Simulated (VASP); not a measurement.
# MgSe in VASP: relaxation of the atoms with PBE

Aim: the relaxation of the atoms of MgSe with PBE.

Everything below comes from runs of VASP 6.6.1. Logs are shortened: lines on timing, memory, paths and dates and some standing lists are left out, and cuts for length are marked.

### 1 The structure

The cell holds a slab with vacuum, 8 atoms: a = 3.892 Å, b = 3.892 Å, c = 13.257 Å, α = 90.00°, β = 90.00°, γ = 90.00°.

The cell was built by a generator and needn't be a form met in nature.

### 2 Relaxation of the atoms, PBE

Input file INCAR:

```
ALGO = Normal
DIPOL = 0.5 0.5 0.500
EDIFF = 1E-6
EDIFFG = -0.01
ENCUT = 520
GGA = PE
IBRION = 2
IDIPOL = 3
ISIF = 2
ISMEAR = 0
KPAR = 2
LASPH = True
LCHARG = False
LDIPOL = True
LREAL = False
LWAVE = False
NELM = 120
NSW = 90
PREC = Accurate
SIGMA = 0.03
```

Input file KPOINTS:

```
k-points
0
Gamma
  7 7 1
```

Input file POSCAR:

```
MgSe
1.0
    3.8921703300      0.0000000000      0.0000000000
    0.0000000000      3.8921703300      0.0000000000
    0.0000000000      0.0000000000     13.2565400000
Mg Se
4 4
Direct
    0.0000000000      0.0000000000      0.1885861600
    0.5000000000      0.5000000000      0.3961953900
    0.0000000000      0.0000000000      0.6038046100
    0.5000000000      0.5000000000      0.8114138400
    0.5000000000      0.5000000000      0.1885861600
    0.0000000000      0.0000000000      0.3961953900
    0.5000000000      0.5000000000      0.6038046100
    0.0000000000      0.0000000000      0.8114138400
```

Potentials or basis: VASP PAW PBE potentials, release 64 (Mg, Se).

Launch:

```sh
cat potpaw_PBE.64/Mg/POTCAR potpaw_PBE.64/Se/POTCAR > POTCAR
mpirun -np 2 vasp_std > vasp.out
```

OUTCAR:

```text
EDIFF = 1E-6
   EDIFFG = -0.01
   ENCUT = 520
   GGA = PE
   IBRION = 2
   ISIF = 2
   ISMEAR = 0
   LASPH = True
   LREAL = False
   NELM = 120
   NSW = 90
   PREC = Accurate

 ion  position               nearest neighbor table
   1  0.000  0.000  0.189-   5 2.75   5 2.75   5 2.75   5 2.75   6 2.75
   2  0.500  0.500  0.396-   7 2.75   6 2.75   6 2.75   6 2.75   6 2.75   5 2.75
   3  0.000  0.000  0.604-   6 2.75   7 2.75   7 2.75   7 2.75   7 2.75   8 2.75
   4  0.500  0.500  0.811-   8 2.75   8 2.75   8 2.75   8 2.75   7 2.75
   5  0.500  0.500  0.189-   1 2.75   1 2.75   1 2.75   1 2.75   2 2.75
   6  0.000  0.000  0.396-   3 2.75   2 2.75   2 2.75   2 2.75   2 2.75   1 2.75
   7  0.500  0.500  0.604-   2 2.75   3 2.75   3 2.75   3 2.75   3 2.75   4 2.75
   8  0.000  0.000  0.811-   4 2.75   4 2.75   4 2.75   4 2.75   3 2.75

  LATTYP: Found a simple tetragonal cell.
 ALAT       =     3.8921703300
 C/A-ratio  =     3.4059506332

  Lattice vectors:

 A1 = (   3.8921703300,   0.0000000000,   0.0000000000)
 A2 = (   0.0000000000,   3.8921703300,   0.0000000000)
 A3 = (   0.0000000000,   0.0000000000,  13.2565400000)

Analysis of symmetry for initial positions (statically):
=====================================================================
 Subroutine PRICEL returns:
 Original cell was already a primitive cell.

 Routine SETGRP: Setting up the symmetry group for a
 simple tetragonal supercell.

 Subroutine GETGRP returns: Found 16 space group operations
 (whereof  8 operations were pure point group operations)
 out of a pool of 16 trial point group operations.

The static configuration has the point symmetry C_4v.
 The point group associated with its full space group is D_4h.

Analysis of symmetry for dynamics (positions and initial velocities):
=====================================================================
 Subroutine PRICEL returns:
 Original cell was already a primitive cell.

 Routine SETGRP: Setting up the symmetry group for a
 simple tetragonal supercell.

 Subroutine GETGRP returns: Found 16 space group operations
 (whereof  8 operations were pure point group operations)
 out of a pool of 16 trial point group operations.

The dynamic configuration has the point symmetry C_4v.
 The point group associated with its full space group is D_4h.

 Subroutine INISYM returns: Found 16 space group operations
 (whereof  8 operations are pure point group operations),
 and found     1 'primitive' translations

----------------------------------------------------------------------------------------

                                     Primitive cell

  volume of cell :     200.8232

  direct lattice vectors                    reciprocal lattice vectors
     3.892170330  0.000000000  0.000000000     0.256926063  0.000000000  0.000000000
     0.000000000  3.892170330  0.000000000     0.000000000  0.256926063  0.000000000
     0.000000000  0.000000000 13.256540000     0.000000000  0.000000000  0.075434465

  length of vectors
     3.892170330  3.892170330 13.256540000     0.256926063  0.256926063  0.075434465

  position of ions in fractional coordinates (direct lattice)
     0.000000000  0.000000000  0.188586160
     0.500000000  0.500000000  0.396195390
     0.000000000  0.000000000  0.603804610
     0.500000000  0.500000000  0.811413840
     0.500000000  0.500000000  0.188586160
     0.000000000  0.000000000  0.396195390
     0.500000000  0.500000000  0.603804610
     0.000000000  0.000000000  0.811413840

  ion indices of the primitive-cell ions
   primitive index   ion index
                 1           1
                 2           2
                 3           3
                 4           4
                 5           5
                 6           6
                 7           7
                 8           8

[... 36 lines left out ...]
  0.428571  0.285714  0.000000      8.000000
  0.428571  0.428571  0.000000      4.000000
   k-points           NKPTS =     10   k-points in BZ     NKDIM =     10   number of bands    NBANDS=     21
   number of dos      NEDOS =    301   number of ions     NIONS =      8
   total plane-waves  NPLWV =  90000
   dimension x,y,z NGX =    30 NGY =   30 NGZ =  100
   dimension x,y,z NGXF=    60 NGYF=   60 NGZF=  200
   ions per type =               4   4
   NGX,Y,Z   is equivalent  to a cutoff of  12.81, 12.81, 12.54 a.u.
   NGXF,Y,Z  is equivalent  to a cutoff of  25.63, 25.63, 25.08 a.u.
 SYSTEM =  unknown system
   PREC   = accura    normal or accurate (medium, high low for compatibility)
   ISTART =      0    job   : 0-new  1-cont  2-samecut
   ICHARG =      2    charge: 1-file 2-atom 10-const
   ISPIN  =      1    spin polarized calculation?
   LNONCOLLINEAR =      F non collinear calculations
   LSORBIT =      F    spin-orbit coupling
   LASPH  =      T    aspherical Exc in radial PAW
   ENCUT  =  520.0 eV  38.22 Ry    6.18 a.u.   7.24  7.24 24.65*2*pi/ulx,y,z
   NELM   =    120;   NELMIN=  2; NELMDL= -5     # of ELM steps
   EDIFF  = 0.1E-05   stopping-criterion for ELM
   LREAL  =      F    real-space projection
   EDIFFG = -.1E-01   stopping-criterion for IOM
   NSW    =     90    number of steps for IOM
   IBRION =      2    ionic relax: 0-MD 1-quasi-New 2-CG
   NFREE  =      1    steps in history (QN), initial steepest desc. (CG)
   ISIF   =      2    stress and relaxation
   ISYM   =      2    0-nonsym 1-usesym 2-fastsym
   POTIM  = 0.5000    time-step for ionic-motion
   TEBEG  =    0.0;   TEEND  =   0.0 temperature during run
   PSTRESS=    0.0 pullay stress
   NELECT =      32.0000    total number of electrons
   NUPDOWN=      -1.0000    fix difference up-down
   EMIN   =  10.00;   EMAX   =-10.00  energy-range for DOS
   EFERMI =   0.00;   METHOD = LEGACY
   ISMEAR =     0;   SIGMA  =   0.03  broadening in eV -4-tet -1-fermi 0-gaus
   EFERMI_NEDOS =   21; number of points for ismear=-14 and -15
   IALGO  =     38    algorithm
   IMIX   =      4    mixing-type and parameters
     AMIX     =   0.40;   BMIX     =  1.00
     AMIX_MAG =   1.60;   BMIX_MAG =  1.00
  volume/ion in A,a.u.               =      25.10       169.40
  Fermi-wavevector in a.u.,A,eV,Ry     =   0.887538  1.677203 10.717627  0.787723
  Thomas-Fermi vector in A             =   2.008849
   LORBIT       =      0    0 simple, 1 ext, 2 COOP (PROOUT), +10 PAW based schemes
   GGA     = PE    functional components
   LHFCALC =     F    Hartree Fock is set to
   AEXX    =    0.0000 exact exchange contribution
   IVDW    =     0    specifies the selected vdW correction
   LEPSILON=     F    determine dielectric tensor
   LRPA    =     F    only Hartree local field effects (RPA)
 conjugate gradient relaxation of ions
 non-spin polarized calculation
 Gauss-broadening in eV      SIGMA  =   0.03
  energy-cutoff  :      520.00
  volume of cell :      200.82
 maximum number of plane-waves:      5424
 NGX is ok and might be reduce to    30
   NGX = 15   NGY = 15   NGZ = 49

--------------------------------------- Ionic step        1  -------------------------------------------

 number of electron      32.0000005 magnetization

 Free energy of the ion-electron system (eV)
  ---------------------------------------------------
  entropy T*S    EENTRO =        -0.00000000
  ext. energy  EPLUGINS =         0.00000000
  ---------------------------------------------------
  free energy    TOTEN  =       -29.24489101 eV

  energy without entropy =      -29.24489101  energy(sigma->0) =      -29.24489101

------------------------ aborting loop because EDIFF is reached ----------------------------------------

  FORCE on cell =-STRESS in cart. coord.  units (eV):
  Direction    XX          YY          ZZ          XY          YZ          ZX
  --------------------------------------------------------------------------------------
  -------------------------------------------------------------------------------------
  Total       -2.3872048     -2.3872048     -0.8449809      0.0000000      0.0000000      0.0000000
  in kB      -19.0452375    -19.0452375     -6.7412992      0.0000000      0.0000000      0.0000000
  external PRESSURE =     -14.9439247 kB  Pullay stress =       0.0000000 kB
[... 281 lines left out ...]
--------------------------------------- Ionic step        8  -------------------------------------------

 number of electron      32.0000002 magnetization

 dipolmoment           0.000000      0.000000      0.000000 electrons x Angstroem

------------------------ aborting loop because EDIFF is reached ----------------------------------------

  FORCE on cell =-STRESS in cart. coord.  units (eV):
  Direction    XX          YY          ZZ          XY          YZ          ZX
  --------------------------------------------------------------------------------------
  -------------------------------------------------------------------------------------
  Total       -2.5993126     -2.5993126     -0.4388187      0.0000000      0.0000000      0.0000000
  in kB      -20.7374444    -20.7374444     -3.5009170      0.0000000      0.0000000      0.0000000
  external PRESSURE =     -14.9919353 kB  Pullay stress =       0.0000000 kB
[... 29 lines left out ...]
--------------------------------------- Ionic step        9  -------------------------------------------

 number of electron      32.0000001 magnetization

 dipolmoment           0.000000      0.000000     -0.000000 electrons x Angstroem

 Free energy of the ion-electron system (eV)
  ---------------------------------------------------
  entropy T*S    EENTRO =        -0.00000000
  ext. energy  EPLUGINS =         0.00000000
  ---------------------------------------------------
  free energy    TOTEN  =       -29.40783659 eV

  energy without entropy =      -29.40783659  energy(sigma->0) =      -29.40783659

 E-fermi :   1.6502     XC(G=0):  -8.3374

 val. band max:        1.4695630502   @ k =   0.1429   0.0000   0.0000
 cond. band min:       3.5593391786   @ k =   0.0000   0.0000   0.0000
 fundamental gap:      2.0897761284
 Fermi energy:         1.6501926490

 k-point     1 :       0.0000    0.0000    0.0000
  band No.  band energies     occupation
      1     -11.0077      2.00000
      2     -10.5397      2.00000
      3     -10.1372      2.00000
      4      -9.8866      2.00000
      5      -2.1875      2.00000
      6      -1.2006      2.00000
[... 229 lines left out ...]
     20       5.0332      0.00000
     21       6.0781      0.00000

------------------------ aborting loop because EDIFF is reached ----------------------------------------

 vacuum level on the upper side and lower side of the slab       (xc-potential included)        -2.824        -2.824

  FORCE on cell =-STRESS in cart. coord.  units (eV):
  Direction    XX          YY          ZZ          XY          YZ          ZX
  --------------------------------------------------------------------------------------
  -------------------------------------------------------------------------------------
  Total       -2.5912421     -2.5912421     -0.4282074      0.0000000      0.0000000      0.0000000
  in kB      -20.6730573    -20.6730573     -3.4162598      0.0000000      0.0000000      0.0000000
  external PRESSURE =     -14.9207915 kB  Pullay stress =       0.0000000 kB
[... 23 lines left out ...]
  FREE ENERGIE OF THE ION-ELECTRON SYSTEM (eV)
  ---------------------------------------------------
  free  energy   TOTEN  =       -29.4078365890 eV

  energy  without entropy=      -29.4078365890  energy(sigma->0) =      -29.40783659

 reached required accuracy - stopping structural energy minimisation

 vacuum level on the upper side and lower side of the slab         3.949         3.949
```

Wall time 4.4 min (2 MPI ranks of Intel Xeon Platinum 8259CL at 2.50GHz (Skylake/Cascade Lake), shared host); peak memory 0.29 GiB.

What came out:

- Free energy: -29.4078 eV
- Energy gained by relaxing: 20.4 meV/atom
- Ionic steps: 9
- Largest force after relaxing: 0.004 eV/Å
- Band gap on the k mesh: 2.09 eV, indirect (least direct gap 2.10 eV)

Forces in eV/Å, atoms in the order of the input:
```
Mg   0.000  0.000 -0.004
Mg   0.000  0.000 -0.003
Mg   0.000  0.000  0.003
Mg   0.000  0.000  0.004
Se   0.000  0.000  0.000
Se   0.000  0.000  0.003
Se   0.000  0.000 -0.003
Se   0.000  0.000  0.000
```

The path:
| step | energy change (eV) | largest force (eV/Å) | pressure (GPa) |
| --- | --- | --- | --- |
| 1 | 0.0000 | 0.5386 | -1.49 |
| 2 | -0.0460 | 0.4245 | -1.52 |
| 3 | -0.1112 | 0.2790 | -1.55 |
| 4 | -0.1322 | 0.2347 | -1.58 |
| 5 | -0.1546 | 0.1686 | -1.67 |
| 6 | -0.1621 | 0.0639 | -1.55 |
| 7 | -0.1627 | 0.0262 | -1.51 |
| 8 | -0.1629 | 0.0120 | -1.50 |
| 9 | -0.1629 | 0.0038 | -1.49 |

Final structure:
```
Mg Se
1.0
     3.89217    0.00000    0.00000
     0.00000    3.89217    0.00000
     0.00000    0.00000   13.25654
Mg Se
4 4
Direct
  0.00000 0.00000 0.20115
  0.50000 0.50000 0.38628
  0.00000 0.00000 0.61372
  0.50000 0.50000 0.79885
  0.50000 0.50000 0.17933
  0.00000 0.00000 0.40006
  0.50000 0.50000 0.59994
  0.00000 0.00000 0.82067
```

A second look at the settings:

There is a warning in the output of the VASP run above:

```
The minimum charge density times volume of the cell along the axis
of the dipole correction is larger 1E-1, which could mean that your
workfunction is not accurate as there is no field free region in
your cell. Please consider either increasing the size of your cell
along the dipole correction (vacuum dimension) or perhaps
increasing the precision of your calculation.
```

The vacuum is too thin. The density hasn't died away where the dipole correction puts its step in the potential, so the correction isn't reliable.

The run was repeated with 8 Å more vacuum around the slab, and nothing else changed.

The warning no longer appears.

|  | first run | second run |
| --- | --- | --- |
| gap on the k mesh (eV) | 2.09 | 2.18 |
| energy per atom, σ → 0 (eV) | -3.6760 | -3.6732 |

With the change the gap rises by 0.09 eV and the energy per atom rises by 0.0028 eV. As far as this setting goes, the second run's values are the better ones. The other settings are as before, and weren't tested.

Both runs used VASP 6.6.1, the later one in a build with local bug fixes that don't change this comparison. The second took 7.6 min on one core of an Intel Xeon 6975P-C, on a shared host.
